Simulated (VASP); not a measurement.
# Mg2GeN2 (R3m) in VASP: single point with PBE

Aim: the single point of Mg2GeN2 with PBE.

All numbers are computed with VASP 6.6.1; they aren't measurements. Logs are shortened: lines on timing, memory, paths and dates and some standing lists are left out, and cuts for length are marked.

### Step 1. The cell of the first run

Symmetry: R3m, No. 160, trigonal system. The conventional cell has a = 3.132 Å, b = 3.132 Å, c = 22.934 Å, α = 90.00°, β = 90.00°, γ = 120.00°. Mg (site symmetry 3m) has 3 N at 2.07 Å and 3 Mg at 2.79 Å within 2.8 Å. Mg (site symmetry 3m) has 6 N at 2.13 to 2.62 Å and 3 Mg at 2.79 Å within 2.8 Å. Ge (site symmetry 3m) has 3 N at 2.04 Å within 2.7 Å. N (site symmetry 3m) has 6 Mg at 2.07 to 2.13 Å within 2.7 Å. Within 2.7 Å of N (site symmetry 3m) lie 3 Ge at 2.04 Å and 3 Mg at 2.62 Å.

### Step 2. Single point, PBE

File INCAR:

```
  ALGO = Normal
  EDIFF = 1E-6
  ENCUT = 600
  GGA = PE
  GGA_COMPAT = False
  ISIF = 2
  ISMEAR = 0
  LASPH = True
  LCHARG = True
  LELF = True
  LREAL = False
  LVHAR = True
  LWAVE = False
  NBANDS = 55
  NELM = 120
  PREC = Accurate
  SIGMA = 0.1
```

File KPOINTS:

```
k-points
0
Gamma
  4 4 4
```

File POSCAR:

```
Mg2GeN2
1.0
   -3.1317432932      0.0000000000      0.0000000000
    0.0000000000      5.4243385001      0.0000000000
    1.5658716466     -0.9040564167     -7.6445673583
Mg Ge N
4 2 4
Direct
    0.0586157722      0.6862052574      0.1172315444
    0.5586157722      0.1862052574      0.1172315444
    0.6973171417      0.8991057139      0.3946342834
    0.1973171417      0.3991057139      0.3946342834
    0.3835203959      0.7945067986      0.7670407918
    0.8835203959      0.2945067986      0.7670407918
    0.6242222914      0.5414074305      0.2484445827
    0.1242222914      0.0414074305      0.2484445827
    0.8215267239      0.6071755746      0.6430534478
    0.3215267239      0.1071755746      0.6430534478
```

Potentials or basis: VASP PAW PBE potentials, release 64 (Mg_sv, Ge_d, N).

The run is started by

```
cat potpaw_PBE.64/Mg_sv/POTCAR potpaw_PBE.64/Ge_d/POTCAR potpaw_PBE.64/N/POTCAR > POTCAR
mpirun -np 1 vasp_std > vasp.out
```

OUTCAR:

```text
EDIFF = 1E-6
   ENCUT = 600
   GGA = PE
   ISIF = 2
   ISMEAR = 0
   LASPH = True
   LREAL = False
   NELM = 120
   PREC = Accurate

 ion  position               nearest neighbor table
   1  0.059  0.686  0.117-
   2  0.559  0.186  0.117-
   3  0.697  0.899  0.395-
   4  0.197  0.399  0.395-
   5  0.384  0.795  0.767-   9 2.04   9 2.04  10 2.04
   6  0.884  0.295  0.767-  10 2.04  10 2.04   9 2.04
   7  0.624  0.541  0.248-
   8  0.124  0.041  0.248-
   9  0.822  0.607  0.643-   5 2.04   5 2.04   6 2.04
  10  0.322  0.107  0.643-   6 2.04   6 2.04   5 2.04

  LATTYP: Found a base centered monoclinic cell.
 ALAT       =    15.3956783677
 B/A-ratio  =     0.2034170381
 C/A-ratio  =     0.3523286451
 COS(beta)  =    -0.1174428817

  Lattice vectors:

 A1 = (   1.5658716466,  -0.9040564167,  -7.6445673583)
 A2 = (  -1.5658716466,  -0.9040564167,  -7.6445673583)
 A3 = (   0.0000000000,   5.4243385001,   0.0000000000)

Analysis of symmetry for initial positions (statically):
=====================================================================
 Subroutine PRICEL returns following result:

  LATTYP: Found a trigonal (rhomboedric) cell.
 ALAT       =     7.8554873887
 COS(alpha) =     0.9205313117

  Lattice vectors:

 A1 = (   0.0000000000,   1.8081128333,  -7.6445673583)
 A2 = (   1.5658716466,  -0.9040564167,  -7.6445673583)
 A3 = (  -1.5658716466,  -0.9040564167,  -7.6445673583)

   2 primitive cells build up your supercell.

 Routine SETGRP: Setting up the symmetry group for a
 base centered monoclinic supercell.

 Subroutine GETGRP returns: Found  2 space group operations
 (whereof  2 operations were pure point group operations)
 out of a pool of  4 trial point group operations.

The static configuration has the point symmetry C_1h.

Analysis of symmetry for dynamics (positions and initial velocities):
=====================================================================
 Subroutine PRICEL returns following result:

  LATTYP: Found a trigonal (rhomboedric) cell.
 ALAT       =     7.8554873887
 COS(alpha) =     0.9205313117

  Lattice vectors:

 A1 = (   0.0000000000,   1.8081128333,  -7.6445673583)
 A2 = (   1.5658716466,  -0.9040564167,  -7.6445673583)
 A3 = (  -1.5658716466,  -0.9040564167,  -7.6445673583)

   2 primitive cells build up your supercell.

 Routine SETGRP: Setting up the symmetry group for a
 base centered monoclinic supercell.

 Subroutine GETGRP returns: Found  2 space group operations
 (whereof  2 operations were pure point group operations)
 out of a pool of  4 trial point group operations.

The dynamic configuration has the point symmetry C_1h.

 Subroutine INISYM returns: Found  2 space group operations
 (whereof  2 operations are pure point group operations),
 and found     2 'primitive' translations

----------------------------------------------------------------------------------------

                                     Primitive cell

  volume of cell :      64.9316

  direct lattice vectors                    reciprocal lattice vectors
     0.000000000  1.808112833 -7.644567358    -0.000000000  0.368708553 -0.043603950
     1.565871647 -0.904056417 -7.644567358     0.319310974 -0.184354277 -0.043603950
    -1.565871647 -0.904056417 -7.644567358    -0.319310974 -0.184354277 -0.043603950

  length of vectors
     7.855487389  7.855487389  7.855487389     0.371277930  0.371277930  0.371277930

  position of ions in fractional coordinates (direct lattice)
     0.372410515  0.372410515  0.372410515
     0.798211428  0.798211428  0.798211428
     0.589013597  0.589013597  0.589013597
     0.082814861  0.082814861  0.082814861
     0.214351149  0.214351149  0.214351149

  ion indices of the primitive-cell ions
   primitive index   ion index
                 1           1
                 2           4
                 3           5
                 4           8
                 5           9

----------------------------------------------------------------------------------------

 KPOINTS: k-points

Automatic generation of k-mesh.
 Grid dimensions read from file:
 generate k-points for:    4    4    4

 Generating k-lattice:

  Cartesian coordinates                     Fractional coordinates (reciprocal lattice)
    -0.079827743  0.000000000 -0.016351481     0.250000000  0.000000000  0.000000000
     0.000000000  0.046088569 -0.005450494     0.000000000  0.250000000  0.000000000
     0.000000000  0.000000000 -0.032702963     0.000000000  0.000000000  0.250000000

  Length of vectors
     0.081485211  0.046409741  0.032702963

  Shift w.r.t. Gamma in fractional coordinates (k-lattice)
     0.000000000  0.000000000  0.000000000

 Subroutine IBZKPT returns following result:
 ===========================================

 Found     24 irreducible k-points:

 Following reciprocal coordinates:
            Coordinates               Weight
  0.000000  0.000000  0.000000      1.000000
  0.250000  0.000000  0.000000      4.000000
  0.500000  0.000000  0.000000      2.000000
  0.000000  0.250000  0.000000      2.000000
  0.250000  0.250000  0.000000      4.000000
  0.500000  0.250000  0.000000      4.000000
[... 16 lines left out ...]
  0.000000  0.250000  0.500000      2.000000
  0.000000  0.500000  0.500000      1.000000
   k-points           NKPTS =     24   k-points in BZ     NKDIM =     24   number of bands    NBANDS=     55
   number of dos      NEDOS =    301   number of ions     NIONS =     10
   total plane-waves  NPLWV =  86016
   dimension x,y,z NGX =    28 NGY =   48 NGZ =   64
   dimension x,y,z NGXF=    56 NGYF=   96 NGZF=  128
   ions per type =               4   2   4
   NGX,Y,Z   is equivalent  to a cutoff of  14.86, 14.71, 13.54 a.u.
   NGXF,Y,Z  is equivalent  to a cutoff of  29.73, 29.42, 27.09 a.u.
 SYSTEM =  unknown system
   PREC   = accura    normal or accurate (medium, high low for compatibility)
   ISTART =      0    job   : 0-new  1-cont  2-samecut
   ICHARG =      2    charge: 1-file 2-atom 10-const
   ISPIN  =      1    spin polarized calculation?
   LNONCOLLINEAR =      F non collinear calculations
   LSORBIT =      F    spin-orbit coupling
   LASPH  =      T    aspherical Exc in radial PAW
   ENCUT  =  600.0 eV  44.10 Ry    6.64 a.u.   6.25 10.83 15.69*2*pi/ulx,y,z
   NELM   =    120;   NELMIN=  2; NELMDL= -5     # of ELM steps
   EDIFF  = 0.1E-05   stopping-criterion for ELM
   LREAL  =      F    real-space projection
   EDIFFG = 0.1E-04   stopping-criterion for IOM
   NSW    =      0    number of steps for IOM
   IBRION =     -1    ionic relax: 0-MD 1-quasi-New 2-CG
   NFREE  =      0    steps in history (QN), initial steepest desc. (CG)
   ISIF   =      2    stress and relaxation
   ISYM   =      2    0-nonsym 1-usesym 2-fastsym
   POTIM  = 0.5000    time-step for ionic-motion
   TEBEG  =    0.0;   TEEND  =   0.0 temperature during run
   PSTRESS=    0.0 pullay stress
   NELECT =      88.0000    total number of electrons
   NUPDOWN=      -1.0000    fix difference up-down
   EMIN   =  10.00;   EMAX   =-10.00  energy-range for DOS
   EFERMI =   0.00;   METHOD = LEGACY
   ISMEAR =     0;   SIGMA  =   0.10  broadening in eV -4-tet -1-fermi 0-gaus
   EFERMI_NEDOS =   21; number of points for ismear=-14 and -15
   IALGO  =     38    algorithm
   IMIX   =      4    mixing-type and parameters
     AMIX     =   0.40;   BMIX     =  1.00
     AMIX_MAG =   1.60;   BMIX_MAG =  1.00
  volume/ion in A,a.u.               =      12.99        87.64
  Fermi-wavevector in a.u.,A,eV,Ry     =   1.437939  2.717311 28.132336  2.067668
  Thomas-Fermi vector in A             =   2.556961
   LORBIT       =      0    0 simple, 1 ext, 2 COOP (PROOUT), +10 PAW based schemes
   GGA     = PE    functional components
   LHFCALC =     F    Hartree Fock is set to
   AEXX    =    0.0000 exact exchange contribution
   IVDW    =     0    specifies the selected vdW correction
   LEPSILON=     F    determine dielectric tensor
   LRPA    =     F    only Hartree local field effects (RPA)
 non-spin polarized calculation
 Gauss-broadening in eV      SIGMA  =   0.10
  energy-cutoff  :      600.00
  volume of cell :      129.86
 maximum number of plane-waves:      4350
 NGX is ok and might be reduce to    28
   NGX = 13   NGY = 21   NGZ = 31

 number of electron      87.9999996 magnetization

 Free energy of the ion-electron system (eV)
  ---------------------------------------------------
  ext. energy  EPLUGINS =         0.00000000
  ---------------------------------------------------
  free energy    TOTEN  =       -52.13743062 eV

  energy without entropy =      -52.13742904  energy(sigma->0) =      -52.13742983

 E-fermi :   5.0165     XC(G=0): -10.6304

 val. band max:        4.7173991820   @ k =   0.0000   0.0000   0.0000
 cond. band min:       5.2825263737   @ k =   0.0000   0.0000   0.5000
 fundamental gap:      0.5651271917
 Fermi energy:         5.0165344541

 k-point     1 :       0.0000    0.0000    0.0000
  band No.  band energies     occupation
      1     -69.8349      2.00000
      2     -69.8321      2.00000
      3     -69.4846      2.00000
      4     -69.4819      2.00000
      5     -36.6238      2.00000
      6     -36.6168      2.00000
[... 47 lines left out ...]
     54      11.6629      0.00000
     55      12.1251      0.00000

 k-point     2 :       0.2500    0.0000    0.0000
  band No.  band energies     occupation
      1     -69.8338      2.00000
      2     -69.8319      2.00000
      3     -69.4835      2.00000
      4     -69.4816      2.00000
      5     -36.6211      2.00000
      6     -36.6160      2.00000
[... 47 lines left out ...]
     54      11.6185      0.00000
     55      12.1491      0.00000
[... 1216 lines left out ...]
     54      11.4902      0.00000
     55      12.4062      0.00000

 k-point    24 :       0.0000    0.5000    0.5000
  band No.  band energies     occupation
      1     -69.8335      2.00000
      2     -69.8335      2.00000
      3     -69.4832      2.00000
      4     -69.4832      2.00000
      5     -36.6205      2.00000
      6     -36.6205      2.00000
[... 47 lines left out ...]
     54      11.5311      0.00000
     55      12.9977      0.00000

------------------------ aborting loop because EDIFF is reached ----------------------------------------

  FORCE on cell =-STRESS in cart. coord.  units (eV):
  Direction    XX          YY          ZZ          XY          YZ          ZX
  --------------------------------------------------------------------------------------
  -------------------------------------------------------------------------------------
  Total       -0.0326311     -0.1820169     -0.1600526      0.0000000     -0.0766003      0.0000000
  in kB       -0.4025845     -2.2456212     -1.9746377      0.0000000     -0.9450510      0.0000000
  external PRESSURE =      -1.5409478 kB  Pullay stress =       0.0000000 kB

 VOLUME and BASIS-vectors are now :
 -----------------------------------------------------------------------------
  energy-cutoff  :      600.00
  volume of cell :      129.86
      direct lattice vectors                 reciprocal lattice vectors
    -3.131743293  0.000000000  0.000000000    -0.319310974  0.000000000 -0.065405925
     0.000000000  5.424338500  0.000000000     0.000000000  0.184354277 -0.021801975
     1.565871647 -0.904056417 -7.644567358     0.000000000  0.000000000 -0.130811850

 POSITION                                       TOTAL-FORCE (eV/Angst)
 -----------------------------------------------------------------------------------
      0.00000      3.61623     -0.89618        -0.000000     -0.005720      0.025031
     -1.56587      0.90406     -0.89618        -0.000000     -0.005720      0.025031
     -1.56587      4.52028     -3.01681         0.000000      0.003153     -0.024989
      0.00000      1.80811     -3.01681         0.000000      0.003153     -0.024989
      0.00000      3.61623     -5.86369        -0.000000      0.019128      0.002501
     -1.56587      0.90406     -5.86369        -0.000000      0.019128      0.002501
     -1.56587      2.71217     -1.89925         0.000000      0.002119      0.004124
     -0.00000      0.00000     -1.89925         0.000000      0.002119      0.004124
     -1.56587      2.71217     -4.91587         0.000000     -0.018679     -0.006667
      0.00000     -0.00000     -4.91587         0.000000     -0.018679     -0.006667
 -----------------------------------------------------------------------------------
    total drift:                                0.000015     -0.000941     -0.000890

  FREE ENERGIE OF THE ION-ELECTRON SYSTEM (eV)
  ---------------------------------------------------
  free  energy   TOTEN  =       -52.1374306230 eV

  energy  without entropy=      -52.1374290441  energy(sigma->0) =      -52.13742983
```

It took 2.1 min on 1 thread of Intel Xeon 6975P-C (Granite Rapids), shared host; peak memory 0.37 GiB.

What came out:

| Quantity | Value |
| --- | --- |
| Free energy | -52.1374 eV |
| Pressure | -0.2 GPa |
| Largest force | 0.026 eV/Å |
| Band gap on the k mesh | 0.57 eV |

Forces in eV/Å, atoms in the order of the input:
```
Mg   0.000 -0.006  0.025
Mg   0.000 -0.006  0.025
Mg   0.000  0.003 -0.025
Mg   0.000  0.003 -0.025
Ge   0.000  0.019  0.003
Ge   0.000  0.019  0.003
N    0.000  0.002  0.004
N    0.000  0.002  0.004
N    0.000 -0.019 -0.007
N    0.000 -0.019 -0.007
```

Levels at points of the mesh, in eV from the valence-band top:
```
           k point  band 40  band 41  band 42  band 43  band 44  band 45  band 46  band 47  band 48  band 49
(0.00, 0.00, 0.00)    -2.15    -1.08    -0.85     0.00     0.00     0.70     1.45     3.15     3.93     4.49
(0.50, 0.00, 0.00)    -2.24    -2.00    -2.00    -0.99    -0.99     2.13     2.13     3.01     3.01     4.70
(0.00, 0.50, 0.00)    -2.31    -1.51    -1.51    -0.46    -0.46     2.28     2.28     3.63     3.63     4.98
(0.50, 0.50, 0.00)    -2.01    -1.86    -1.08    -0.85    -0.85     0.70     1.17     2.67     3.15     3.94
(0.00, 0.00, 0.50)    -1.86    -0.85    -0.66     0.00     0.00     0.57     1.17     2.67     3.94     4.48
(0.00, 0.50, 0.50)    -2.46    -0.46    -0.46    -0.44    -0.44     2.33     2.33     3.33     3.33     5.09
```

Caveat: the k points lie up to 0.51 Å⁻¹ apart; the cutoff is under 1.25 times the usual one of these potentials, so pressure, stress and relaxed cells hold a basis-set (Pulay) error. A k mesh can miss the band edges.

Checking the settings:

There is a fault in the input of the VASP run above. ENCUT = 600 eV leaves little margin over the default cutoff (ENMAX) of the Mg_sv potential. An incomplete basis shows most in the stress, where it acts as a false pressure (Pulay stress), and so also in a relaxed cell. The usual choice for stresses is about 1.3 times the largest ENMAX.

So the calculation was run again with this line in the INCAR, and nothing else changed:

```
ENCUT = 650
```

|  | first run | second run |
| --- | --- | --- |
| pressure (GPa) | -0.15 | -0.38 |
| gap on the k mesh (eV) | 0.57 | 0.57 |
| largest force on an atom (eV/Å) | 0.026 | 0.022 |

With the change the pressure falls by 0.23 GPa. As far as this setting goes, the second run's values are the better ones. The other settings and the input cell are as before, and weren't tested.

Both runs used VASP 6.6.1, the later one in a build with local bug fixes that don't change this comparison. The second took 247 s on one core of an Intel Xeon Platinum 8259CL, on a shared host.
